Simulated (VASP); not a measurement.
# GaS (P6_3/mmc) in VASP: dielectric tensor with r2SCAN

Aim: the dielectric tensor of GaS with r2SCAN.

Everything below comes from runs of VASP 6.6.1. Logs are shortened: lines on timing, memory, paths and dates and some standing lists are left out, and cuts for length are marked.

**1. The cell of the first run**

Symmetry: P6_3/mmc, No. 194, hexagonal system. Conventional cell: a = 3.580 Å, b = 3.580 Å, c = 15.563 Å, α = 90.00°, β = 90.00°, γ = 120.00°. Ga (site symmetry 3m) has 3 S at 2.33 Å and 1 Ga at 2.44 Å within 3.1 Å. Within 3.1 Å of S (site symmetry 3m) lie 3 Ga at 2.33 Å.

**2. Dielectric tensor, r2SCAN**

Contents of INCAR:

```
SYSTEM = GaS
PREC = Accurate
ENCUT = 440
EDIFF = 1E-8
ISMEAR = 0
SIGMA = 0.01
LREAL = .FALSE.
LASPH = .TRUE.
NELM = 120
ALGO = Normal
ISIF = 2
LWAVE = .FALSE.
LCHARG = .FALSE.
METAGGA = R2SCAN
LMIXTAU = .TRUE.
LCALCEPS = .TRUE.
GGA_COMPAT = .FALSE.
KPAR = 4
```

Contents of KPOINTS:

```
Automatic mesh
0
G
  6 6 2
  0 0 0
```

Contents of POSCAR:

```
GaS
1.0
    3.5795059763      0.0000000000      0.0000000000
   -1.7897529881      3.0999431085      0.0000000000
    0.0000000000      0.0000000000     15.5631239990
Ga S
4 4
Direct
    0.3333333333      0.6666666667      0.1716952307
    0.6666666667      0.3333333333      0.6716952307
    0.3333333333      0.6666666667      0.3283047693
    0.6666666667      0.3333333333      0.8283047693
    0.3333333333      0.6666666667      0.6028569193
    0.6666666667      0.3333333333      0.1028569193
    0.3333333333      0.6666666667      0.8971430807
    0.6666666667      0.3333333333      0.3971430807
```

Potentials or basis: VASP PAW PBE potentials, release 64 (Ga_d, S).

Run with:

```console
> cat potpaw_PBE.64/Ga_d/POTCAR potpaw_PBE.64/S/POTCAR > POTCAR
> mpirun -np 4 vasp_std > vasp.out
```

OUTCAR:

```text
SYSTEM = GaS
   PREC = Accurate
   ENCUT = 440
   EDIFF = 1E-8
   ISMEAR = 0
   LREAL = .FALSE.
   LASPH = .TRUE.
   NELM = 120
   ISIF = 2
   METAGGA = R2SCAN

 ion  position               nearest neighbor table
   1  0.333  0.667  0.172-   6 2.33   6 2.33   6 2.33   3 2.44
   2  0.667  0.333  0.672-   5 2.33   5 2.33   5 2.33   4 2.44
   3  0.333  0.667  0.328-   8 2.33   8 2.33   8 2.33   1 2.44
   4  0.667  0.333  0.828-   7 2.33   7 2.33   7 2.33   2 2.44
   5  0.333  0.667  0.603-   2 2.33   2 2.33   2 2.33
   6  0.667  0.333  0.103-   1 2.33   1 2.33   1 2.33
   7  0.333  0.667  0.897-   4 2.33   4 2.33   4 2.33
   8  0.667  0.333  0.397-   3 2.33   3 2.33   3 2.33

  LATTYP: Found a hexagonal cell.
 ALAT       =     3.5795059763
 C/A-ratio  =     4.3478413228

  Lattice vectors:

 A1 = (   3.5795059763,   0.0000000000,   0.0000000000)
 A2 = (  -1.7897529881,   3.0999431085,   0.0000000000)
 A3 = (   0.0000000000,   0.0000000000,  15.5631239990)

Analysis of symmetry for initial positions (statically):
=====================================================================
 Subroutine PRICEL returns:
 Original cell was already a primitive cell.

 Routine SETGRP: Setting up the symmetry group for a
 hexagonal supercell.

 Subroutine GETGRP returns: Found 24 space group operations
 (whereof 12 operations were pure point group operations)
 out of a pool of 24 trial point group operations.

The static configuration has the point symmetry D_3d.
 The point group associated with its full space group is D_6h.

Analysis of symmetry for dynamics (positions and initial velocities):
=====================================================================
 Subroutine PRICEL returns:
 Original cell was already a primitive cell.

 Routine SETGRP: Setting up the symmetry group for a
 hexagonal supercell.

 Subroutine GETGRP returns: Found 24 space group operations
 (whereof 12 operations were pure point group operations)
 out of a pool of 24 trial point group operations.

The dynamic configuration has the point symmetry D_3d.
 The point group associated with its full space group is D_6h.

 Subroutine INISYM returns: Found 24 space group operations
 (whereof 12 operations are pure point group operations),
 and found     1 'primitive' translations

----------------------------------------------------------------------------------------

                                     Primitive cell

  volume of cell :     172.6925

  direct lattice vectors                    reciprocal lattice vectors
     3.579505976  0.000000000  0.000000000     0.279368160  0.161293283  0.000000000
    -1.789752988  3.099943109  0.000000000     0.000000000  0.322586565  0.000000000
     0.000000000  0.000000000 15.563123999     0.000000000  0.000000000  0.064254452

  length of vectors
     3.579505976  3.579505976 15.563123999     0.322586565  0.322586565  0.064254452

  position of ions in fractional coordinates (direct lattice)
     0.333333333  0.666666667  0.171695231
     0.666666667  0.333333333  0.671695231
     0.333333333  0.666666667  0.328304769
     0.666666667  0.333333333  0.828304769
     0.333333333  0.666666667  0.602856919
     0.666666667  0.333333333  0.102856919
     0.333333333  0.666666667  0.897143081
     0.666666667  0.333333333  0.397143081

  ion indices of the primitive-cell ions
   primitive index   ion index
                 1           1
                 2           2
                 3           3
                 4           4
                 5           5
                 6           6
                 7           7
                 8           8

----------------------------------------------------------------------------------------

 KPOINTS: Automatic mesh

Automatic generation of k-mesh.
[... 60 lines left out ...]
   NFREE  =      0    steps in history (QN), initial steepest desc. (CG)
   ISIF   =      2    stress and relaxation
   ISYM   =      2    0-nonsym 1-usesym 2-fastsym
   POTIM  = 0.5000    time-step for ionic-motion
   TEBEG  =    0.0;   TEEND  =   0.0 temperature during run
   PSTRESS=    0.0 pullay stress
   NELECT =      76.0000    total number of electrons
   NUPDOWN=      -1.0000    fix difference up-down
   EMIN   =  10.00;   EMAX   =-10.00  energy-range for DOS
   EFERMI =   0.00;   METHOD = LEGACY
   ISMEAR =     0;   SIGMA  =   0.01  broadening in eV -4-tet -1-fermi 0-gaus
   EFERMI_NEDOS =   21; number of points for ismear=-14 and -15
   IALGO  =     38    algorithm
   IMIX   =      4    mixing-type and parameters
     AMIX     =   0.40;   BMIX     =  1.00
     AMIX_MAG =   1.60;   BMIX_MAG =  1.00
  volume/ion in A,a.u.               =      21.59       145.67
  Fermi-wavevector in a.u.,A,eV,Ry     =   1.245245  2.353172 21.097674  1.550635
  Thomas-Fermi vector in A             =   2.379476
   LORBIT       =      0    0 simple, 1 ext, 2 COOP (PROOUT), +10 PAW based schemes
   METAGGA = R2SCAN    functional components
   LHFCALC =     F    Hartree Fock is set to
   AEXX    =    0.0000 exact exchange contribution
   IVDW    =     0    specifies the selected vdW correction
   LEPSILON=     F    determine dielectric tensor
   LRPA    =     F    only Hartree local field effects (RPA)
   LRPA       =     F
 non-spin polarized calculation
 Gauss-broadening in eV      SIGMA  =   0.01
  energy-cutoff  :      440.00
  volume of cell :      172.69
 maximum number of plane-waves:      3660
   NGX = 13   NGY = 13   NGZ = 53

 Total electronic dipole moment: p[elc]=(    -0.00002     0.05050    -0.00000 ) |e| Angst

 Total electronic dipole moment: p[elc]=(    -0.00000    -0.00000    -0.00000 ) |e| Angst

 number of electron      76.0000025 magnetization

 Free energy of the ion-electron system (eV)
  ---------------------------------------------------
  ext. energy  EPLUGINS =         0.00000000
  ---------------------------------------------------
  free energy    TOTEN  =       -83.97345620 eV

  energy without entropy =      -83.97345620  energy(sigma->0) =      -83.97345620

 E-fermi :   3.7413     XC(G=0): -10.1440

 val. band max:        3.6905527246   @ k =   0.0000   0.0000   0.0000
 cond. band min:   10000.0000000000   @ k =   0.0000   0.0000   0.0000
 fundamental gap:   9996.3094472754
 Fermi energy:         3.7413411883

 k-point     1 :       0.0000    0.0000    0.0000
  band No.  band energies     occupation
      1     -11.7571      2.00000
      2     -11.7488      2.00000
      3     -11.5978      2.00000
      4     -11.5978      2.00000
      5     -11.5977      2.00000
      6     -11.5977      2.00000
[... 1141 lines left out ...]
     44   10000.0000      0.00000
     45   10000.0000      0.00000

 [... further k-points ...]

------------------------ aborting loop because EDIFF is reached ----------------------------------------

            Ionic dipole moment: p[ion]=(     0.00000     0.00000     0.00000 ) |e| Angst

 Total electronic dipole moment: p[elc]=(    -0.00000     0.00000     0.03661 ) |e| Angst

 MACROSCOPIC STATIC DIELECTRIC TENSOR (including local field effects)
 ------------------------------------------------------
           6.292391     0.000000    -0.000000
           0.000000     6.292391     0.000000
           0.000000     0.000000     4.835987
 ------------------------------------------------------

 PIEZOELECTRIC TENSOR (including local field effects) (e Angst)
          XX          YY          ZZ          XY          YZ          ZX
  --------------------------------------------------------------------------------
  x     0.00000     0.00000     0.00000     0.00000     0.00000     0.00000
  y     0.00000     0.00000     0.00000     0.00000     0.00000     0.00000
  z     0.00000     0.00000     0.00000     0.00000     0.00000     0.00000

 PIEZOELECTRIC TENSOR (including local field effects) (C/m^2)
          XX          YY          ZZ          XY          YZ          ZX
  --------------------------------------------------------------------------------
  x     0.00000     0.00000     0.00000     0.00000     0.00000     0.00000
  y     0.00000     0.00000     0.00000     0.00000     0.00000     0.00000
  z     0.00000     0.00000     0.00000     0.00000     0.00000     0.00000

 BORN EFFECTIVE CHARGES (including local field effects) (in |e|, cummulative output)
 ---------------------------------------------------------------------------------
 ion    1
    1     2.25767     0.00000    -0.00000
    2     0.00000     2.25767     0.00000
    3    -0.00000     0.00000     0.98449
 ion    2
    1     2.25767     0.00000     0.00000
    2     0.00000     2.25767     0.00000
    3    -0.00000    -0.00000     0.98449
 ion    3
    1     2.25767     0.00000     0.00000
    2     0.00000     2.25767     0.00000
    3    -0.00000    -0.00000     0.98449
 ion    4
    1     2.25767     0.00000    -0.00000
    2     0.00000     2.25767     0.00000
    3     0.00000     0.00000     0.98449
 ion    5
    1    -2.25767    -0.00000     0.00000
    2    -0.00000    -2.25767    -0.00000
    3    -0.00000    -0.00000    -0.98449
 ion    6
    1    -2.25767    -0.00000    -0.00000
    2    -0.00000    -2.25767     0.00000
    3     0.00000     0.00000    -0.98449
 ion    7
    1    -2.25767    -0.00000    -0.00000
    2    -0.00000    -2.25767     0.00000
    3     0.00000     0.00000    -0.98449
 ion    8
    1    -2.25767    -0.00000     0.00000
    2    -0.00000    -2.25767    -0.00000
    3    -0.00000    -0.00000    -0.98449

  FORCE on cell =-STRESS in cart. coord.  units (eV):
  Direction    XX          YY          ZZ          XY          YZ          ZX
  --------------------------------------------------------------------------------------
  -------------------------------------------------------------------------------------
  Total        0.8524289      0.8524289      0.7508635      0.0000000      0.0000000      0.0000000
  in kB        7.9085189      7.9085189      6.9662327      0.0000000      0.0000000      0.0000000
  external PRESSURE =       7.5944235 kB  Pullay stress =       0.0000000 kB

 VOLUME and BASIS-vectors are now :
 -----------------------------------------------------------------------------
  energy-cutoff  :      440.00
  volume of cell :      172.69
      direct lattice vectors                 reciprocal lattice vectors
     3.579505976  0.000000000  0.000000000     0.279368160  0.161293283  0.000000000
    -1.789752988  3.099943109  0.000000000     0.000000000  0.322586565  0.000000000
     0.000000000  0.000000000 15.563123999     0.000000000  0.000000000  0.064254452

 POSITION                                       TOTAL-FORCE (eV/Angst)
 -----------------------------------------------------------------------------------
     -0.00000      2.06663      2.67211        -0.000000     -0.000000     -0.015250
      1.78975      1.03331     10.45368         0.000000      0.000000     -0.015250
     -0.00000      2.06663      5.10945        -0.000000     -0.000000      0.015250
      1.78975      1.03331     12.89101         0.000000      0.000000      0.015250
     -0.00000      2.06663      9.38234         0.000000      0.000000      0.021385
      1.78975      1.03331      1.60077         0.000000     -0.000000      0.021385
     -0.00000      2.06663     13.96235         0.000000      0.000000     -0.021385
      1.78975      1.03331      6.18079         0.000000     -0.000000     -0.021385
 -----------------------------------------------------------------------------------
    total drift:                               -0.000000      0.000000      0.000000

  FREE ENERGIE OF THE ION-ELECTRON SYSTEM (eV)
  ---------------------------------------------------
  free  energy   TOTEN  =       -83.9734561950 eV

  energy  without entropy=      -83.9734561950  energy(sigma->0) =      -83.97345620
```

It took 32 min on 4 MPI ranks of Intel Xeon Platinum 8259CL at 2.50GHz (Skylake/Cascade Lake), shared host; peak memory 1 GiB.

What came out:

* Band gap on the k mesh: 1.92 eV (least direct gap 2.26 eV)
* Electronic dielectric tensor (diagonal): 6.29, 6.29, 4.84
* Born charges (mean of the diagonal): Ga +1.83; S -1.83 e

Electronic dielectric tensor:
```
6.29 0.00 0.00
0.00 6.29 0.00
0.00 0.00 4.84
```

Born effective charge tensors (e):
atom 1, Ga
```
2.26 0.00 0.00
0.00 2.26 0.00
0.00 0.00 0.98
```
atom 2, Ga
```
2.26 0.00 0.00
0.00 2.26 0.00
0.00 0.00 0.98
```
atom 3, Ga
```
2.26 0.00 0.00
0.00 2.26 0.00
0.00 0.00 0.98
```
atom 4, Ga
```
2.26 0.00 0.00
0.00 2.26 0.00
0.00 0.00 0.98
```
atom 5, S
```
-2.26  0.00  0.00
 0.00 -2.26  0.00
 0.00  0.00 -0.98
```
atom 6, S
```
-2.26  0.00  0.00
 0.00 -2.26  0.00
 0.00  0.00 -0.98
```
atom 7, S
```
-2.26  0.00  0.00
 0.00 -2.26  0.00
 0.00  0.00 -0.98
```
atom 8, S
```
-2.26  0.00  0.00
 0.00 -2.26  0.00
 0.00  0.00 -0.98
```

Dipole moments of the cell (e·Å, modulo the quantum; the electronic one includes what the last applied field induces): ionic 0.000, 0.000, 0.000; electronic 0.000, 0.000, 0.037

Caveat: the PAW data sets were made with another functional, which shifts forces and pressure a little. r2SCAN opens gaps a little over a GGA but as a rule still falls short of measured ones.

Where the log of VASP gives a gap of about 10000 eV, its empty bands hold a placeholder energy. The results here don't use that gap.

Follow-up:

The output of the VASP run above holds a warning:

```
One or more components of EFIELD_PEAD are too large for comfort. In
all probability, you are too near to the onset of Zener tunneling.
Possible SOLUTIONS:
) Choose a smaller electric field.
) Use a less dense grid of k-points.
```

The finite field is too strong for this gap and k mesh. Near the onset of Zener tunnelling the polarised state is no longer stable, and the response needn't be linear. A weaker field also needs a tight EDIFF, as the signal shrinks with it.

The run was repeated with this line in the INCAR, and nothing else changed:

```
EFIELD_PEAD = 0.002 0.002 0.002
```

The warning no longer appears.

|  | first run | second run |
| --- | --- | --- |
| electronic dielectric constant, mean of the diagonal | 5.81 | 5.85 |
| largest Born charge in size, mean of the diagonal (e) | 1.83 | 1.88 |

With the change the largest Born charge rises by 0.05 e. The weaker field's signal is nearer the noise of the electronic convergence, so the difference is a guide to the uncertainty rather than a correction.

Both runs used VASP 6.6.1, the later one in a build with local bug fixes that don't change this comparison. The second took 43 min on one core of an Intel Xeon 6975P-C, on a shared host.
